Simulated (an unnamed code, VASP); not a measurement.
# Pt (Pt(111) film of 3 layers): VASP beside the unnamed code, part 2 of 2

One calculation is typed for both programs; each brings its own data sets. How far apart do they land? Of the first pair: The structure shown is the start of the unnamed-code relaxation below; VASP solves that cell, so the two are compared at the walk's first step.

VASP 6.6.1 and the unnamed code.

So far. Step 3 (VASP: single point, PBE, start cell, pair 1): The run ends at a pressure of -0.46 GPa, with forces up to 0.51 eV/Å. Step 6 (VASP: single point, PBE, relaxed cell, pair 2): The run ends at a pressure of -0.11 GPa, with forces up to 0.017 eV/Å.

**7. Side by side**

What differs besides the data sets and the points named for the pairs above, as far as they apply: the data sets hold 54 valence electrons in the unnamed code (on its default PAW (the set named soft_2) files) and 30 in VASP. Total energies have different zeros and are not compared.

The largest component of a force difference here is 17 meV/Å. Where the cell holds vacuum, a pressure given here is an average over it and none of the material.

**8. The unnamed code: relaxation, PBE**

This run makes the geometry at which the two programs are then compared.

The structure compared here is the end of the unnamed-code relaxation.

The input, input.yaml:

```yaml
crystal:
  lattice:
    - [2.7037880253, 0.0, 0.0]
    - [-1.3518940126, 2.3415491163, 0.0]
    - [0.0, 0.0, 32.8528545601]
  atoms:
    - { symbol: Pt, position: [0.0, 0.0, 0.1627928721] }
    - { symbol: Pt, position: [0.3333333333, 0.6666666667, 0.2363026015] }
    - { symbol: Pt, position: [0.6666666667, 0.3333333333, 0.309812331] }
  periodic: [true, true, false]
kpoints:
  mp_grid: { grid: [12, 12, 1] }
hamiltonian:
  xc: pbe
scf:
  occupations: { method: methfessel_paxton, width: 0.2 }
output:
  forces: true
  stress: true
  eigenvalues: true
  write_density: true
  write_potential: true
  elf: true
  volumetric_format: npy
relax:
  adjacent_minimum: "off"
  f_tol: 0.001
  max_steps: 60
  cell: { stress_2d_tol: 0.002 }
```

Run with:

```console
$ dft run input.yaml --threads 4 --pin off --max-ram 16384MiB --backend cpu --events-out ev --progress --plain --runs-dir out
```

Some long numbers in the logs are rounded to 6 decimals here.

What it wrote:

```text
[...]
Crystal: 3 atoms, lattice volume = 207.993 Å³
Basis set: ecut = 420 eV, 4135 PW (Γ), exchange–correlation on 40×40×450 points (8 copies of the dense FFT grid, shifted against one another)
Bands: 33, of which v1, the nominal top of the filled ones, is band 27 counted from 1 (26 counted from 0)
Symmetry: 12 space group operations
[...]
k-points: 19 of 144
[...]
--- Relaxed structure (4 steps of the walk, 3 accepted, 1 SCFs on fresh bases) ---
[...]
cell:  # Å, volume = 207.9403 Å³
    - [2.703445, -2.8863898072351306e-11, 0]
    - [-1.351722, 2.341252, 0]
    - [0, 0, 32.8528545601]
  atoms:
    - { symbol: Pt, position: [0, 0, 0.162796] }
    - { symbol: Pt, position: [0.333333, 0.666667, 0.236303] }
    - { symbol: Pt, position: [0.666667, 0.333333, 0.309810] }
[key lines of the parts left out:]
SCF converged after 11 iterations
Free energy (F): -37567.927485 eV
Fermi energy:    -5.904366 eV
P = ½ c Tr σ = -0.0004 N/m
```

Elapsed: 14 s, on 4 threads of Arm Neoverse V1, shared host; peak memory 0.57 GiB.

**9. VASP: single point, PBE, relaxed cell, pair 3**

The same cell, functional, mesh and smearing now go to VASP, with its own data sets.

The input, INCAR:

```
SYSTEM = Pt
PREC = Accurate
ENCUT = 400
EDIFF = 1E-06
NELM = 120
ISMEAR = 1
SIGMA = 0.2
LREAL = .FALSE.
ALGO = Normal
GGA = PE
NBANDS = 21
LASPH = .TRUE.
LORBIT = 11
LWAVE = .FALSE.
LCHARG = .FALSE.
ISIF = 2
LDIPOL = .TRUE.
IDIPOL = 3
DIPOL = 0.5 0.5 0.236
LVHAR = .TRUE.
GGA_COMPAT = .FALSE.
NELMDL = -8
KPAR = 2
```

The input, POSCAR:

```
Pt
1.0
    2.7034446818      0.0000000000      0.0000000000
   -1.3517223409      2.3412517722      0.0000000000
    0.0000000000      0.0000000000     32.8528545601
Pt
3
Direct
    0.0000000001      0.0000000000      0.1627956174
    0.3333333334      0.6666666667      0.2363026016
    0.6666666667      0.3333333334      0.3098095857
```

The input, KPOINTS:

```
Automatic mesh
0
Gamma
12 12 1
0 0 0
```

PAW data sets: Pt (PBE family, release 64).

Run with:

```console
$ mpirun -np 2 vasp_std
```

What it wrote:

```text
[... set-up lines as in an earlier step ...]
 entering main loop
       N       E                     dE             d eps       ncg     rms          rms(c)
DAV:   1     0.189010511112E+03    0.18901E+03   -0.10179E+04   814   0.915E+02
DAV:   2    -0.793800690658E+01   -0.19695E+03   -0.18867E+03  1208   0.200E+02
DAV:   3    -0.182229168507E+02   -0.10285E+02   -0.97887E+01   938   0.509E+01
DAV:   4    -0.183917898789E+02   -0.16887E+00   -0.16834E+00  1062   0.706E+00
[...]
DAV:  23    -0.171851721828E+02   -0.34952E-05   -0.20271E-07   535   0.278E-03    0.181E-03
DAV:  24    -0.171851735006E+02   -0.13178E-05   -0.50121E-08   559   0.107E-03    0.682E-04
DAV:  25    -0.171851739291E+02   -0.42849E-06   -0.19693E-08   539   0.870E-04
   1 F= -.17185174E+02 E0= -.17186698E+02  d E =0.457099E-02
```

From OUTCAR (step 9):

```text
  Total       -0.1554195     -0.1554195     -0.1237096     -0.0000000      0.0000000      0.0000000
  in kB       -1.1975050     -1.1975050     -0.9531805     -0.0000000      0.0000000      0.0000000
  external PRESSURE =      -1.1160635 kB  Pullay stress =       0.0000000 kB

 POSITION                                       TOTAL-FORCE (eV/Angst)
 -----------------------------------------------------------------------------------
      0.00000      0.00000      5.34830         0.000000      0.000000      0.017958
      0.00000      1.56083      7.76322         0.000000      0.000000     -0.000000
      1.35172      0.78042     10.17813        -0.000000     -0.000000     -0.017958
 -----------------------------------------------------------------------------------
    total drift:                               -0.000000     -0.000000      0.000039

  FREE ENERGIE OF THE ION-ELECTRON SYSTEM (eV)
  ---------------------------------------------------
  free  energy   TOTEN  =       -17.1851739291 eV

  energy  without entropy=      -17.1897449232  energy(sigma->0) =      -17.18669759

[... 1 part as in an earlier step ...]

[... 2 further parts left out ...]
[key lines of the parts left out:]
E-fermi :  -2.2362
```

The run ends at a pressure of -0.11 GPa, with forces up to 0.018 eV/Å.

**10. Side by side**

What differs besides the data sets and the points named for the pairs above, as far as they apply: the data sets hold 54 valence electrons in the unnamed code (on its default PAW (the set named soft_2) files) and 30 in VASP. Total energies have different zeros and are not compared.

The largest component of a force difference here is 18 meV/Å. Where the cell holds vacuum, a pressure given here is an average over it and none of the material.

**11. Outcome**

```
r.m.s. force difference (single point, PBE, start cell, pair 1)   : 4.6 % of the r.m.s. force
r.m.s. force difference (single point, PBE, relaxed cell, pair 2) : 8.0 meV/Å
r.m.s. force difference (single point, PBE, relaxed cell, pair 3) : 8.5 meV/Å
```

In words: The r.m.s. force difference is 4.6 % of the r.m.s. force (single point, PBE, start cell, pair 1), beyond the 3 % picked in this series as the mark of a large difference. The data sets hold unlike numbers of valence electrons (54 in the unnamed code and 30 in VASP), so part of the differences may come from the potentials. How closely two codes agree says nothing of how well the functional describes the real material.

[Lines on the potential files, build, host, timing and source positions are cut from VASP's logs without a mark.]

[Logs are printed without paths, hosts, clocks, repeated set-up lines and the standing remarks that a program may print on its own settings, such as how far it seeks lower states.]

[Hosts, paths, dates, database ids (printed as entryN), source tags and the programs' standing remarks are cut or masked in the printed files.]
